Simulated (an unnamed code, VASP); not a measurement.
**Sr3AsN: VASP beside the unnamed code**

Aim: how closely do two programs agree when they are given the same cell, functional and k mesh? The cell is taken from a series of runs on this material, whose earlier steps may have relaxed, scaled, displaced or heated it; both programs get it as it stands.

Method: plane waves, with VASP 6.6.1 beside it; PBEsol, in the unnamed code.

## (1) Set-up

The structure is cubic, space group Pm-3m (No. 221). The conventional cell has a = 5.096 Å, b = 5.096 Å, c = 5.096 Å, α = 90.00°, β = 90.00°, γ = 90.00°. Sr has 2 N at 2.55 Å and 4 As at 3.60 Å and 8 Sr at 3.60 Å nearest. As has 12 Sr at 3.60 Å nearest. Nearest to N lie 6 Sr at 2.55 Å. Farther neighbours and most contacts between anions are not listed.

## (2) the unnamed code: G0W0 gap, PBEsol

The unnamed code runs on its default PAW (the set named soft_2) files.

Quasiparticle shifts depend on high empty states and on the cores, so they are the hardest test of two PAW sets.

input.yaml

```yaml
crystal:
  lattice:
    - [5.09566939, 0.0, 0.0]
    - [0.0, 5.09566939, 0.0]
    - [0.0, 0.0, 5.09566939]
  atoms:
    - { symbol: Sr, position: [0.0, 0.5, 0.5] }
    - { symbol: Sr, position: [0.5, 0.0, 0.5] }
    - { symbol: Sr, position: [0.5, 0.5, 0.0] }
    - { symbol: As, position: [0.0, 0.0, 0.0] }
    - { symbol: "N", position: [0.5, 0.5, 0.5] }
kpoints:
  mp_grid: { grid: [2, 2, 2] }
hamiltonian:
  xc: pbesol
scf:
  occupations: { method: fixed }
gw:
  n_empty_bands: 87
  ecut_chi: 114.29
  qp_bands: [v2, c2]
  qp_kpoints: [[0.0, 0.0, 0.0]]
  screening: { model: contour_deformation }
```

Run with:

```sh
$ dft run input.yaml --threads 4 --pin off --max-ram 7372MiB --backend cpu --events-out ev --progress --plain --runs-dir out
```

Numbers of over 12 decimals in the logs are rounded to 6 here.

Output:

```text
Engine: dft, x86_64-unknown-linux-gnu
Pseudopotentials: kind: paw
Pseudopotential: Sr, paw, valence charge 10, recommended cutoff 420 eV (normal), Sr.paw
Pseudopotential: As, paw, valence charge 15, recommended cutoff 420 eV (normal), As.paw
Pseudopotential: N, paw, valence charge 5, recommended cutoff 420 eV (normal), N.paw
Functional definition: PBEsol
  exchange = pbesol_x
  correlation = pbesol_c
Crystal: 5 atoms, lattice volume = 132.313 Å³
Basis set: ecut = 420 eV, 2553 PW (Γ)
Bands: 30, of which v1, the nominal top of the filled ones, is band 25 counted from 1 (24 counted from 0)
Symmetry: 48 space group operations
Space group: Pm-3m (ITA 221), of the structure as read, at distance tolerance 5.1e-5 Å
k-points: 4 of 8
Non-local potential: Sr, projectors of the file, l = 0: 3, l = 1: 2, l = 2: 2
Non-local potential: As, projectors of the file, l = 0: 2, l = 1: 2, l = 2: 3, l = 3: 1
Non-local potential: N, projectors of the file, l = 0: 2, l = 1: 2, l = 2: 1
PAW form: soft (Blöchl's): semilocal exchange-correlation on the pseudo side does not see the compensation charge
PAW frozen core: Sr, regenerated for the run's functional, and the local potential with it (the file was generated under x = pbe(κ = 0.804, μ = 0.219515), c = pbe(β = 0.066725))
PAW frozen core: As, regenerated for the run's functional, and the local potential with it (the file was generated under x = pbe(κ = 0.804, μ = 0.219515), c = pbe(β = 0.066725))
PAW frozen core: N, regenerated for the run's functional, and the local potential with it (the file was generated under x = pbe(κ = 0.804, μ = 0.219515), c = pbe(β = 0.066725))
PAW one-centre angular grid: Sr, 110 points (default); XC on 64 Gauss nodes
PAW one-centre angular grid: As, 590 points (default); XC on 64 Gauss nodes
PAW one-centre angular grid: N, 110 points (default); XC on 64 Gauss nodes
Initial density: superposition of atomic densities (neutral atoms: chi_scale 0, normalization atom), corrected by the library's trained network
Initial wavefunctions: pseudopotential atomic-orbital guess
Functional: x = pbesol(κ = 0.804, μ = 0.123457), c = pbesol(β = 0.046)
SCF iter   1: F=—  HF=-15672.089614 eV  |F-HF|=—  |Δ(HF+E_count)|=         —  Δρ=3.60e-3  dr2=2.44e-2  ethr=1.77e-3  ⟨swp⟩=5.2  Hψ=474  notcnv=0  defer=8
preconditioner: auto → Resta (q_TF=auto, 2.320 Å⁻¹)  ε∞=3.1  [insulator: Δε(μ)=0.298 eV  Ē_g=13.129 eV  n_scr=26 (ndim 8)  ℏωp=18.8 eV  f_vac=0.000  ε∞_Penn≈3.1]
SCF iter   2: F=—  HF=-15672.087340 eV  |F-HF|=—  |Δ(HF+E_count)|=   2.27e-3  Δρ=1.33e-3  dr2=4.37e-3  ethr=4.87e-5  ⟨swp⟩=2.2  Hψ=216  notcnv=0  defer=10
SCF iter   3: F=—  HF=-15672.087326 eV  |F-HF|=—  |Δ(HF+E_count)|=   1.36e-5  Δρ=1.21e-3  dr2=2.12e-3  ethr=8.74e-6  ⟨swp⟩=2.8  Hψ=178  notcnv=0  defer=9
SCF iter   4: F=—  HF=-15672.087194 eV  |F-HF|=—  |Δ(HF+E_count)|=   1.32e-4  Δρ=3.16e-4  dr2=2.23e-4  ethr=4.25e-6  ⟨swp⟩=2.2  Hψ=156  notcnv=0  defer=9
SCF iter   5: F=—  HF=-15672.087225 eV  |F-HF|=—  |Δ(HF+E_count)|=   3.05e-5  Δρ=6.45e-5  dr2=7.40e-6  ethr=4.45e-7  ⟨swp⟩=2.2  Hψ=156  notcnv=0  defer=7
SCF iter   6: F=—  HF=-15672.087224 eV  |F-HF|=—  |Δ(HF+E_count)|=   3.02e-7  Δρ=3.62e-5  dr2=1.15e-6  ethr=1.48e-8  ⟨swp⟩=2.0  Hψ=201  notcnv=0  defer=6
SCF iter   7: F=-15672.087225 eV  HF=-15672.087225 eV  |F-HF|=8.48e-9  |Δ(HF+E_count)|=   2.80e-7  Δρ=5.85e-6  dr2=4.09e-8  ethr=2.00e-10  ⟨swp⟩=10.2  Hψ=679  notcnv=0
SCF 1 converged in 7 iterations: F = -15672.087225 eV  dr2 = 4.09e-8
  greatest PAW one-centre occupation: 0.999 electrons in one spin orbital (limit 2), on the As atom at site 3 (counted from 0), in its partial waves of l = 2
NSCF: frozen V_eff on 4 k-points
G₀W₀ screening: q 1/4
[... further progress lines ...]
SCF converged after 7 iterations
Free energy (F): -15672.087225 eV
Harris-Foulkes:  -15672.087225 eV  (|F-HF|=8.48e-9)
Internal energy: -15672.087225 eV  (E = F + TS)
E sigma→0 (E₀):  -15672.087225 eV
Fermi energy:    8.321329 eV
--- Per-component energies (eV) ---
  E_band       = -503.771469
  E_kinetic    = 971.185763
  E_local      = -4049.908180  (includes V_loc(G=0)·N_el)
  E_nonlocal   = -12.358433
  E_hartree    = 1571.310372
  E_xc         = -654.477468
  E_vxc        = -641.560155  (∫ρ·V_xc dr)
  E_paw        = -9849.122340  (= ΣΔE_a)
  E_vpaw       = 86.253370  (= ΣTr[D̂ρ^β])
  E_aug_tail   = 0.000096  (compensation charges beyond the density's cutoff)
  E_ewald      = -3650.114604
  E_core_change = 1.397570  (= ΣΔE_core)
  E_smearing   = -0.000000  (= −TS)
  E_closure    = 0.000000  (closes the sum)
  Σ components = -15672.087225   (vs F -15672.087225, Δ=0.00e0)
--- Band table (eV) ---
  k-point 0: bands = [... 21 lower, 7.4352, 8.3213, 8.3213, 8.3213, 8.6561, 8.6590, 8.6590, 9.5873, ... 1 higher]
  k-point 1: bands = [... 21 lower, 7.0845, 7.0845, 7.7435, 7.7435, 9.9522, 10.0241, 10.1801, 11.2827, ... 1 higher]
  k-point 2: bands = [... 21 lower, 6.7761, 6.7761, 6.8276, 7.4314, 10.7070, 11.2906, 11.2906, 11.4233, ... 1 higher]
  k-point 3: bands = [... 21 lower, 5.7738, 6.8887, 6.8887, 6.8887, 10.3390, 10.3390, 10.3390, 11.0004, ... 1 higher]
--- G₀W₀: contour deformation, 7 samples at zero and on the imaginary axis and 0 off it, 8 q-points, 87 empty bands' worth ---
  eigenvalues of the whole cell's RPA ε∞ on this k-mesh (on a slab, of 1 + 4πα/V) = 309.8422, 309.8422, 309.8422; static W/v taken at q = 0 is 0.003227
  bands read: the sum over 112 bands ends inside a degenerate multiplet in 2 slots, whose members it reads at an even weight; the widest, k=0: bands 111 to 113 (counted from 1) at 2/3 each
    ik  band        ε_KS         Σx   Σc(E_QP)       V_xc       Z   E_QP_lin       E_QP  E_QP is
     0    24      8.3213   -19.2488     3.4191   -16.0778  0.6924     8.5670     8.5695  root
     0    25      8.3213   -19.2488     3.4191   -16.0778  0.6924     8.5670     8.5695  root
     0    26      8.6561    -6.5073    -3.9823   -10.9650  0.7418     9.1439     9.1316  root
     0    27      8.6590    -4.6584    -4.0315    -9.0803  0.7451     9.0575     9.0494  root
```

Wall time 3 s (4 threads of AMD EPYC 7R32 (Zen 2), shared host); peak memory 0.51 GiB.

## (3) VASP: G0W0 gap, PBEsol

The same cell, functional and mesh now go to VASP, with its own data sets.

Lines of VASP's logs that name or quote its potential files are left out.

The run reads the wave functions of an earlier VASP run, which isn't shown here.

INCAR

```
SYSTEM = Sr3AsN
PREC = Accurate
ENCUT = 450
ISMEAR = 0
SIGMA = 0.01
LREAL = .FALSE.
GGA = PS
NBANDS = 107
ALGO = EVGW0
NELMGW = 1
ENCUTGW = 114.29
NOMEGA = 64
PRECFOCK = Fast
NBANDSGW = 28
LWAVE = .FALSE.
LCHARG = .FALSE.
```

POSCAR

```
Sr3AsN
1.0
    5.0956693900      0.0000000000      0.0000000000
    0.0000000000      5.0956693900      0.0000000000
    0.0000000000      0.0000000000      5.0956693900
Sr As N
3 1 1
Direct
    0.0000000000      0.5000000000      0.5000000000
    0.5000000000      0.0000000000      0.5000000000
    0.5000000000      0.5000000000      0.0000000000
    0.0000000000      0.0000000000      0.0000000000
    0.5000000000      0.5000000000      0.5000000000
```

KPOINTS

```
Automatic mesh
0
Gamma
2 2 2
0 0 0
```

The projector-augmented-wave data sets are Sr_sv_GW, As_GW and N_GW (PBE family, release 64).

Run with:

```sh
$ export OMP_NUM_THREADS=3
$ mpirun -np 1 vasp_std
```

Output:

```text
[banner, memory and clock lines left out]
running    1 mpi-ranks, on    1 nodes
 distrk:  each k-point on    1 cores,    1 groups
 distr:  one band on    1 cores,    1 groups
 Offloading initialized ...    1 GPUs detected
 POSCAR found type information on POSCAR SrAsN
 POSCAR found :  3 types and       5 ions
|                                                                             |
|               ----> ADVICE to this user running VASP <----                  |
|                                                                             |
|     You enforced a specific xc type in the INCAR file but a different       |
|     [... a line on the potential file left out ...]
|     I HOPE YOU KNOW WHAT YOU ARE DOING!                                     |
|                                                                             |

|                                                                             |
|           W    W    AA    RRRRR   N    N  II  N    N   GGGG   !!!           |
|           W    W   A  A   R    R  NN   N  II  NN   N  G    G  !!!           |
|           W    W  A    A  R    R  N N  N  II  N N  N  G       !!!           |
|           W WW W  AAAAAA  RRRRR   N  N N  II  N  N N  G  GGG   !            |
|           WW  WW  A    A  R   R   N   NN  II  N   NN  G    G                |
|           W    W  A    A  R    R  N    N  II  N    N   GGGG   !!!           |
|                                                                             |
|     The default for ENCUTGWSOFT is different in this version of VASP.       |
|     please manually set ENCUTGWSOFT =114.29 in the INCAR file.              |
|                                                                             |

 LDA part: xc-table for (Slater+PW92), standard interpolation
 found WAVECAR, reading the header
 POSCAR, INCAR and KPOINTS ok, starting setup
 FFT: planning ... GRIDC
 FFT: planning ... GRID_SOFT
 FFT: planning ... GRID
 reading WAVECAR
 the WAVECAR file was read successfully
 initial charge from wavefunction

 The Fermi energy was updated, please check that it is located mid-gap
 values below the HOMO (VB) or above the LUMO (CB) will cause erroneous energies
 E-fermi :   4.3278

 calculate exact exchange contribution
 the WAVEDER file was read successfully
|                                                                             |
|           W    W    AA    RRRRR   N    N  II  N    N   GGGG   !!!           |
|           W    W   A  A   R    R  NN   N  II  NN   N  G    G  !!!           |
|           W    W  A    A  R    R  N N  N  II  N N  N  G       !!!           |
|           W WW W  AAAAAA  RRRRR   N  N N  II  N  N N  G  GGG   !            |
|           WW  WW  A    A  R   R   N   NN  II  N   NN  G    G                |
|           W    W  A    A  R    R  N    N  II  N    N   GGGG   !!!           |
|                                                                             |
|     Automatic setting of frequency mesh for GW failed. Frequency mesh       |
|     properly not suitable for determining QP energies. Consider             |
|     increasing number of kpoints.                                           |
|                                                                             |

energies w=
    0.000    0.000    0.395    0.000    0.790    0.000    1.183    0.000
    1.573    0.000    1.959    0.000    2.342    0.000    2.720    0.000
    3.093    0.000    3.461    0.000    3.824    0.000    4.182    0.000
    4.535    0.000    4.883    0.000    5.226    0.000    5.566    0.000
    5.902    0.000    6.236    0.000    6.567    0.000    6.896    0.000
    7.224    0.000    7.552    0.000    7.880    0.000    8.210    0.000
    8.542    0.000    8.877    0.000    9.216    0.000    9.560    0.000
    9.910    0.000   10.267    0.000   10.634    0.000   11.011    0.000
   11.398    0.000   11.801    0.000   12.218    0.000   12.653    0.000
   13.108    0.000   13.587    0.000   14.093    0.000   14.628    0.000
   15.199    0.000   15.810    0.000   16.467    0.000   17.179    0.000
   17.952    0.000   18.800    0.000   19.734    0.000   20.771    0.000
   21.932    0.000   23.242    0.000   24.734    0.000   26.451    0.000
   28.452    0.000   30.815    0.000   33.648    0.000   37.109    0.000
   41.432    0.000   46.981    0.000   54.359    0.000   64.631    0.000
   79.893    0.000  104.886    0.000  153.137    0.000  284.835    0.000
 responsefunction array rank=     372
 LDA part: xc-table for (Slater+PW92), standard interpolation

 allocating  64 responsefunctions rank=   372
 shmem allocating  64 responsefunctions rank=   372
 response function shared by NCSHMEM nodes    1
 Doing            64  frequencies on each core in blocks of            64
NQ=   1    0.0000    0.0000    0.0000,
|.........|.........|.........|.........|.........|.........|.........|.........
 performed         51000 updates of chi_q(r,r)
 total number of BLAS operations         55.22 Gflops
NQ=   2    0.5000    0.0000    0.0000,
|.........|.........|.........|.........|.........|.........|.........|.........
 performed        126000 updates of chi_q(r,r)
 total number of BLAS operations        137.31 Gflops
NQ=   3    0.5000    0.5000    0.0000,
|.........|.........|.........|.........|.........|.........|.........|.........
 performed        201000 updates of chi_q(r,r)
 total number of BLAS operations        221.20 Gflops
NQ=   4    0.5000    0.5000    0.5000,
|.........|.........|.........|.........|.........|.........|.........|.........
 performed        252000 updates of chi_q(r,r)
 total number of BLAS operations        274.92 Gflops
 resolving degeneracies of screened two electron integrals

 calculate QP shifts <psi_nk| G(iteration)W_0 |psi_nk>: iteration 1
 entering main loop
```

Hardware: 1 × NVIDIA H100 80GB HBM3 (shared with other runs) with 1 MPI rank × 3 threads of AMD EPYC 7R13 (Zen 3), shared host.

## Going back to the frequency grid

The log of VASP's run of step 3 holds a warning that should have been acted on:

```text
 -----------------------------------------------------------------------------
|                                                                             |
|           W    W    AA    RRRRR   N    N  II  N    N   GGGG   !!!           |
|           W    W   A  A   R    R  NN   N  II  NN   N  G    G  !!!           |
|           W    W  A    A  R    R  N N  N  II  N N  N  G       !!!           |
|           W WW W  AAAAAA  RRRRR   N  N N  II  N  N N  G  GGG   !            |
|           WW  WW  A    A  R   R   N   NN  II  N   NN  G    G                |
|           W    W  A    A  R    R  N    N  II  N    N   GGGG   !!!           |
|                                                                             |
|     Automatic setting of frequency mesh for GW failed. Frequency mesh       |
|     properly not suitable for determining QP energies. Consider             |
|     increasing number of kpoints.                                           |
|                                                                             |
 -----------------------------------------------------------------------------
```

The input set NOMEGA = 64 and nothing else about the grid, which reaches 285 eV with a spacing of 0.36 eV near 10 eV. Its first step, 0.40 eV, is too large beside a starting gap of 0.33 eV. The warning suggests more k points, but the grid itself can be refined on the same mesh. Unless CSHIFT is set, fewer frequencies also mean a wider broadening of the response, and a wide broadening shifts the quasiparticle levels.

The rerun takes more frequencies, sets the end of the grid's dense part (OMEGAMAX), and fixes CSHIFT so that grid and broadening can be tested one at a time. After a fresh ground state and empty bands, the GW step runs with these changes:

```diff
-NBANDS = 107
+NBANDS = 108
-NOMEGA = 64
+NOMEGA = 384
+MAXMEM = 1400
+OMEGAMAX = 30
+CSHIFT = 0.2
```

MAXMEM only caps each rank's memory. NBANDS is rounded up to a multiple of the ranks. Started by `mpirun -np 6 vasp_std`, it gives these band edges in OUTCAR:

```text
 k-point   1 :       0.0000    0.0000    0.0000
  band No.  KS-energies  QP-energies   sigma(KS)   V_xc(KS)     V^pw_x(r,r')   Z            occupation Imag(sigma)
    ...
     20       4.1616       4.3727     -14.4737     -14.7790     -17.9995       0.6917       2.0000       0.0688
     21       4.4949       4.9288      -7.9272      -8.5125      -4.0869       0.7413       0.0000      -0.0576
```

The series that tests it:

| run | NOMEGA | OMEGAMAX (eV) | CSHIFT (eV) | spacing near 10 eV (eV) | grid warning | gap (eV) |
| --- | --- | --- | --- | --- | --- | --- |
| first run | 64 | default | default | 0.36 | yes | 0.642 |
| the same again | 64 | default | default | 0.36 | yes | 0.640 |
| test | 192 | 30 | 0.4 | 0.12 | no | 0.597 |
| test | 192 | 30 | 0.2 | 0.12 | no | 0.555 |
| rerun | 384 | 30 | 0.2 | 0.14 | no | 0.556 |
| test | 384 | 30 | 0.1 | 0.14 | no | 0.551 |

Doubling the grid from 192 to 384 points moves the gap by 1 meV, and the warning is gone. By the logs the larger grid is no finer near 10 eV, so it doesn't test the spacing there. Halving the broadening from 0.4 to 0.2 eV moves it by 42 meV, and halving it again by 6 meV. Apart from that spacing, the frequency integration is now good to about 0.02 eV. Differences are taken before rounding. The first run was on 1 × NVIDIA H100 80GB HBM3 (shared with other runs) with 1 MPI rank × 3 threads of AMD EPYC 7R13 (Zen 3), shared host. The new runs used another build of VASP 6.6.1, on 6 MPI ranks of AMD EPYC (Zen 4) in a virtual machine, shared host.

The quasiparticle gap on this mesh is 0.56 eV, not 0.64 eV: the first grid put it 0.09 eV (15 %) too high. Any other number that rests on VASP's first quasiparticle levels is still that of the coarse grid. The reruns keep the bands, response cutoff and k mesh of the first, so they say nothing about convergence in those.

(Continued in part 2 of 2.)

[Lines on the potential files, build, host, timing and source positions are cut from VASP's logs without a mark.]

[Logs are printed without paths, hosts, clocks, repeated set-up lines and the standing remarks that a program may print on its own settings, such as how far it seeks lower states.]

[Hosts, paths, dates, database ids (printed as entryN), source tags and the programs' standing remarks are cut or masked in the printed files.]

[VASP runs that did not converge can be left out without a line of their own.]
